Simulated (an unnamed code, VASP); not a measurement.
## BiB: VASP beside the unnamed code

Aim: how closely do two programs agree when they are given the same cell, functional and k mesh? The cell is invented: As first built, before any earlier steps moved the atoms or strained the cell (in the runner's words): it takes the YAl structure with all of its atoms replaced by other elements, volume scaled by an estimate. It may not be a known or stable phase. The cell is taken from a series of VASP runs on this material, whose earlier steps may have relaxed, scaled or displaced it; both programs get it as it stands. Valence electrons are named where the data sets of a main pair hold unlike numbers.

Method: plane waves, with VASP 6.6.1 beside it; HSE03, in the unnamed code.

## Step 1: Set-up

The structure is cubic, space group Pm-3m (No. 221). The conventional cell has a = 3.361 Å, b = 3.361 Å, c = 3.361 Å, α = 90.00°, β = 90.00°, γ = 90.00°. Nearest to Bi lie 8 B at 2.91 Å. Nearest to B lie 8 Bi at 2.91 Å. As first built, before any earlier steps moved the atoms or strained the cell (in the runner's words): sites of the YAl structure (space group 221) filled with other elements, volume scaled by an estimate. Farther neighbours are not listed.

## Step 2: VASP: band structure, HSE03

A single point takes one fixed geometry, so differences don't come from the geometry; what else differs is listed under the comparison.

Lines of VASP's logs that name or quote its potential files are left out.

The run reads the wave functions of an earlier VASP run, which isn't shown here.

Input file INCAR:

```
SYSTEM = BiB
PREC = Accurate
ENCUT = 420
EDIFF = 1E-06
NELM = 100
ISMEAR = 0
SIGMA = 0.02
LREAL = .FALSE.
ALGO = Normal
LHFCALC = .TRUE.
AEXX = 0.25
GGA = PE
HFSCREEN = 0.3
LASPH = .TRUE.
PRECFOCK = Fast
LORBIT = 11
LWAVE = .FALSE.
LCHARG = .FALSE.
KPAR = 4
```

Input file POSCAR:

```
BiB
1.0
    3.3609170277      0.0000000000      0.0000000000
    0.0000000000      3.3609170277      0.0000000000
    0.0000000000      0.0000000000      3.3609170277
Bi B
1 1
Direct
    0.5000000000      0.5000000000      0.5000000000
    0.0000000000      0.0000000000      0.0000000000
```

Input file KPOINTS:

```
Automatic mesh
0
Gamma
4 4 4
0 0 0
```

Input file KPOINTS_OPT:

```
Line mode
10
Line-mode
Reciprocal
  0.00000000   0.00000000   0.00000000 GAMMA
  0.00000000   0.50000000   0.00000000 X

  0.00000000   0.50000000   0.00000000 X
  0.50000000   0.50000000   0.00000000 M

  0.50000000   0.50000000   0.00000000 M
  0.00000000   0.00000000   0.00000000 GAMMA

  0.00000000   0.00000000   0.00000000 GAMMA
  0.50000000   0.50000000   0.50000000 R

  0.50000000   0.50000000   0.50000000 R
  0.00000000   0.50000000   0.00000000 X

  0.50000000   0.50000000   0.00000000 M
  0.50000000   0.50000000   0.50000000 R
```

PAW data sets: Bi_d and B (PBE family, release 64).

Launch:

```console
$ mpirun -np 4 vasp_std
```

Numbers of over 12 decimals in the logs are rounded to 6 here.

Output:

```text
[banner, memory and clock lines left out]
running    4 mpi-ranks, on    1 nodes
 distrk:  each k-point on    1 cores,    4 groups
 distr:  one band on    1 cores,    1 groups

 POSCAR found type information on POSCAR BiB
 POSCAR found :  2 types and       2 ions
 LDA part: xc-table for (Slater+PW92), standard interpolation
 found WAVECAR, reading the header
 POSCAR, INCAR and KPOINTS ok, starting setup
 FFT: planning ... GRIDC
 FFT: planning ... GRID_SOFT
 FFT: planning ... GRID
 reading WAVECAR
 the WAVECAR file was read successfully
 initial charge from wavefunction
 entering main loop
       N       E                     dE             d eps       ncg     rms          rms(c)
DAV:   1    -0.826106030670E+01   -0.82611E+01   -0.40815E-01   294   0.709E+00    0.389E-01
DAV:   2    -0.825987124596E+01    0.11891E-02   -0.11477E-02   273   0.878E-01    0.224E-01
DAV:   3    -0.825944012156E+01    0.43112E-03   -0.35106E-03   285   0.406E-01    0.116E-01
DAV:   4    -0.825961874129E+01   -0.17862E-03   -0.53897E-04   270   0.136E-01    0.702E-02
DAV:   5    -0.825965895683E+01   -0.40216E-04   -0.36209E-05   329   0.583E-02    0.435E-02
DAV:   6    -0.825967471758E+01   -0.15761E-04   -0.89655E-06   328   0.274E-02    0.266E-02
DAV:   7    -0.825968335926E+01   -0.86417E-05   -0.31526E-06   260   0.134E-02    0.163E-02
DAV:   8    -0.825968783250E+01   -0.44732E-05   -0.77535E-07   130   0.772E-03    0.100E-02
DAV:   9    -0.825968980813E+01   -0.19756E-05   -0.36801E-07   130   0.612E-03    0.624E-03
DAV:  10    -0.825969081001E+01   -0.10019E-05   -0.14544E-07   130   0.382E-03    0.393E-03
DAV:  11    -0.825969146383E+01   -0.65382E-06   -0.84228E-08   130   0.298E-03
|                                                                             |
|           W    W    AA    RRRRR   N    N  II  N    N   GGGG   !!!           |
|           W    W   A  A   R    R  NN   N  II  NN   N  G    G  !!!           |
|           W    W  A    A  R    R  N N  N  II  N N  N  G       !!!           |
|           W WW W  AAAAAA  RRRRR   N  N N  II  N  N N  G  GGG   !            |
|           WW  WW  A    A  R   R   N   NN  II  N   NN  G    G                |
|           W    W  A    A  R    R  N    N  II  N    N   GGGG   !!!           |
|                                                                             |
|     Your highest band is occupied at some k-points! Unless you are          |
|     performing a calculation for an insulator or semiconductor, without     |
|     unoccupied bands, you have included TOO FEW BANDS!! Please increase     |
|     the parameter NBANDS in file INCAR to ensure that the highest band      |
|     is unoccupied at all k-points. It is always recommended to include      |
|     a few unoccupied bands to accelerate the convergence of                 |
|     molecular-dynamics runs (even for insulators or semiconductors),        |
|     since the presence of unoccupied bands improves wavefunction            |
|     prediction and helps to suppress 'band-crossings'.                      |
|                                                                             |

   1 F= -.82596915E+01 E0= -.82592756E+01  d E =-.831717E-03
 Start KPOINTS_OPT (optional k-point list driver)
k-point batch [1-10\60]
       N       E                     dE             ncg
DAV:   1     0.768555504041E+02   -0.23074E+04      260
DAV:   2    -0.137780858940E+04   -0.14547E+04      275
DAV:   3    -0.147575147775E+04   -0.97943E+02      315
DAV:   4    -0.147950962481E+04   -0.37581E+01      320
DAV:   5    -0.147964465439E+04   -0.13503E+00      352
DAV:   6    -0.147965038561E+04   -0.57312E-02      376
DAV:   7    -0.147965052065E+04   -0.13504E-03      358
DAV:   8    -0.147965052294E+04   -0.22875E-05      246
DAV:   9    -0.147965052304E+04   -0.10235E-06      210
[...]
k-point batch [51-60\60]
       N       E                     dE             ncg
DAV:   1    -0.161929750432E+03   -0.71688E+04      265
DAV:   2    -0.149196902321E+04   -0.13300E+04      280
DAV:   3    -0.157036451696E+04   -0.78395E+02      295
DAV:   4    -0.157230341845E+04   -0.19389E+01      305
DAV:   5    -0.157234472532E+04   -0.41307E-01      303
DAV:   6    -0.157234649452E+04   -0.17692E-02      357
DAV:   7    -0.157234652137E+04   -0.26853E-04      282
DAV:   8    -0.157234652219E+04   -0.82002E-06      160
```

Hardware: 4 MPI ranks of Intel Xeon Platinum 8375C at 2.90GHz (Ice Lake), shared host.

Parts of OUTCAR (step 2):

```text
ion  position               nearest neighbor table
   1  0.500  0.500  0.500-   2 2.91   2 2.91   2 2.91   2 2.91   2 2.91   2 2.91   2 2.91   2 2.91

  LATTYP: Found a simple cubic cell.
 ALAT       =     3.3609170277

 Subroutine GETGRP returns: Found 48 space group operations
 (whereof 48 operations were pure point group operations)

The static configuration has the point symmetry O_h .

 Found     10 irreducible k-points:

   k-points           NKPTS =     10   k-points in BZ     NKDIM =     64   number of bands    NBANDS=     13

   dimension x,y,z NGX =    24 NGY =   24 NGZ =   24
   dimension x,y,z NGXF=    48 NGYF=   48 NGZF=   48

   ENCUT  =  420.0 eV  30.87 Ry    5.56 a.u.   5.62  5.62  5.62*2*pi/ulx,y,z

   NELECT =      18.0000    total number of electrons

 k-points in reciprocal lattice and weights: Automatic mesh
   0.00000000  0.00000000  0.00000000       0.016
   0.25000000  0.00000000  0.00000000       0.094
   0.50000000  0.00000000  0.00000000       0.047
   0.25000000  0.25000000  0.00000000       0.188
   0.50000000  0.25000000  0.00000000       0.188
   0.50000000  0.50000000  0.00000000       0.047
   0.25000000  0.25000000  0.25000000       0.125
   0.50000000  0.25000000  0.25000000       0.188
   0.50000000  0.50000000  0.25000000       0.094
   0.50000000  0.50000000  0.50000000       0.016

  exchange ACFDT corr.  =         0.00000000  see jH, gK, PRB 81, 115126

 average (electrostatic) potential at core
       1 -97.3884       2 -23.7518

 E-fermi :   8.1123

 k-point     1 :       0.0000    0.0000    0.0000
  band No.  band energies     occupation
    ...
      6      -7.5560      2.00000
      7       4.9479      2.00000
      8       7.1958      2.00000
      9       7.1958      2.00000
     10       7.1958      2.00000
     11      13.8691      0.00000
     12      13.8691      0.00000
     13      16.3601      0.00000

 k-point     2 :       0.2500    0.0000    0.0000
  band No.  band energies     occupation
    ...
      3     -17.0926      2.00000
      4     -17.0926      2.00000
      5     -17.0540      2.00000
      6      -6.6955      2.00000
      7       1.4892      2.00000
      8       8.1292      0.23156
      9       8.1399      0.05089
     10       8.1399      0.05088
     11      13.4166      0.00000
     12      14.4709      0.00000
    ...

 k-point     3 :       0.5000    0.0000    0.0000
  band No.  band energies     occupation
    ...
      3     -17.1277      2.00000
      4     -17.1023      2.00000
      5     -17.0509      2.00000
      6      -5.0825      2.00000
      7      -1.7188      2.00000
      8      10.0451      0.00000
      9      10.1795      0.00000
     10      10.1795      0.00000
     11      10.3473      0.00000
     12      11.5735      0.00000
    ...

  energy-cutoff  :      420.00
  volume of cell :       37.96
      direct lattice vectors                 reciprocal lattice vectors
     3.360917028  0.000000000  0.000000000     0.297537842  0.000000000  0.000000000
     0.000000000  3.360917028  0.000000000     0.000000000  0.297537842  0.000000000
     0.000000000  0.000000000  3.360917028     0.000000000  0.000000000  0.297537842

 POSITION                                       TOTAL-FORCE (eV/Angst)
 -----------------------------------------------------------------------------------
      1.68046      1.68046      1.68046         0.000000      0.000000      0.000000
      0.00000      0.00000      0.00000         0.000000      0.000000      0.000000
 -----------------------------------------------------------------------------------
    total drift:                               -0.000000      0.000001      0.000004

  FREE ENERGIE OF THE ION-ELECTRON SYSTEM (eV)
  ---------------------------------------------------
  free  energy   TOTEN  =        -8.2596914638 eV

  energy  without entropy=       -8.2588597464  energy(sigma->0) =       -8.25927561

 total charge
# of ion       s       p       d       tot
------------------------------------------
    1        1.591   1.204   9.975  12.769
    2        0.821   0.613   0.000   1.434
--------------------------------------------------
tot          2.411   1.817   9.975  14.203

[... 3 further parts left out ...]
```

The k-mesh is coarse for exact exchange; levels may shift by about 0.1 eV on a finer one. The k-mesh is coarse for a metal. Spin-orbit coupling is off here; with elements this heavy it splits and shifts levels by tenths of an eV or more. The PAW data sets were made with PBE, which is usual practice but a small mismatch for other functionals.

## Rerun: too few bands

The log of VASP's band run in step 2 has this warning:

```text
 -----------------------------------------------------------------------------
|                                                                             |
|           W    W    AA    RRRRR   N    N  II  N    N   GGGG   !!!           |
|           W    W   A  A   R    R  NN   N  II  NN   N  G    G  !!!           |
|           W    W  A    A  R    R  N N  N  II  N N  N  G       !!!           |
|           W WW W  AAAAAA  RRRRR   N  N N  II  N  N N  G  GGG   !            |
|           WW  WW  A    A  R   R   N   NN  II  N   NN  G    G                |
|           W    W  A    A  R    R  N    N  II  N    N   GGGG   !!!           |
|                                                                             |
|     Your highest band is occupied at some k-points! Unless you are          |
|     performing a calculation for an insulator or semiconductor, without     |
|     unoccupied bands, you have included TOO FEW BANDS!! Please increase     |
|     the parameter NBANDS in file INCAR to ensure that the highest band      |
|     is unoccupied at all k-points. It is always recommended to include      |
|     a few unoccupied bands to accelerate the convergence of                 |
|     molecular-dynamics runs (even for insulators or semiconductors),        |
|     since the presence of unoccupied bands improves wavefunction            |
|     prediction and helps to suppress 'band-crossings'.                      |
|                                                                             |
 -----------------------------------------------------------------------------
```

With 13 bands, the top one holds electrons at some k points. With no empty band above it, the run can't tell whether further states should hold some too. If they should, the Fermi level and all that follows from it are off.

The rerun has more bands. It starts from fresh semilocal orbitals, as the first run did. Changes to INCAR:

```diff
+NBANDS = 32
```

Started by `mpirun -np 4 vasp_std`, it ends with:

```text
DAV:   6    -0.825968735054E+01   -0.15152E-04   -0.79274E-06   896   0.147E-02    0.294E-02
DAV:   7    -0.825969213561E+01   -0.47851E-05   -0.26082E-06   880   0.605E-03    0.180E-02
DAV:   8    -0.825969298614E+01   -0.85053E-06   -0.80816E-07   712   0.317E-03
   1 F= -.82596930E+01 E0= -.82592713E+01  d E =-.843375E-03
```

Before and after:

| run | bands | energy (eV) | Fermi energy (eV) |
| --- | --- | --- | --- |
| first run | 13 | -8.2593 | 8.112 |
| the same again | 13 | -8.2593 | 8.112 |
| test | 24 | -8.2593 | 8.112 |
| rerun | 32 | -8.2593 | 8.113 |

The last step of the series changes these results by at most 0.001 eV, which is about how well the rerun is converged in this setting. The warning on the bands is gone from the rerun's log. The first run was on 4 MPI ranks of Intel Xeon Platinum 8375C at 2.90GHz (Ice Lake), shared host. The new runs used another build of VASP 6.6.1, on 4 MPI ranks of AMD EPYC (Zen 4) in a virtual machine, shared host.

The Fermi energy goes from 8.112 to 8.113 eV. The other numbers above are still those of the first settings.

(Continued in part 2 of 2.)

[Lines on the potential files, build, host, timing and source positions are cut from VASP's logs without a mark.]

[Logs are printed without paths, hosts, clocks, repeated set-up lines and the standing remarks that a program may print on its own settings, such as how far it seeks lower states.]

[Hosts, paths, dates, database ids (printed as entryN), source tags and the programs' standing remarks are cut or masked in the printed files.]

[VASP runs that did not converge can be left out without a line of their own.]
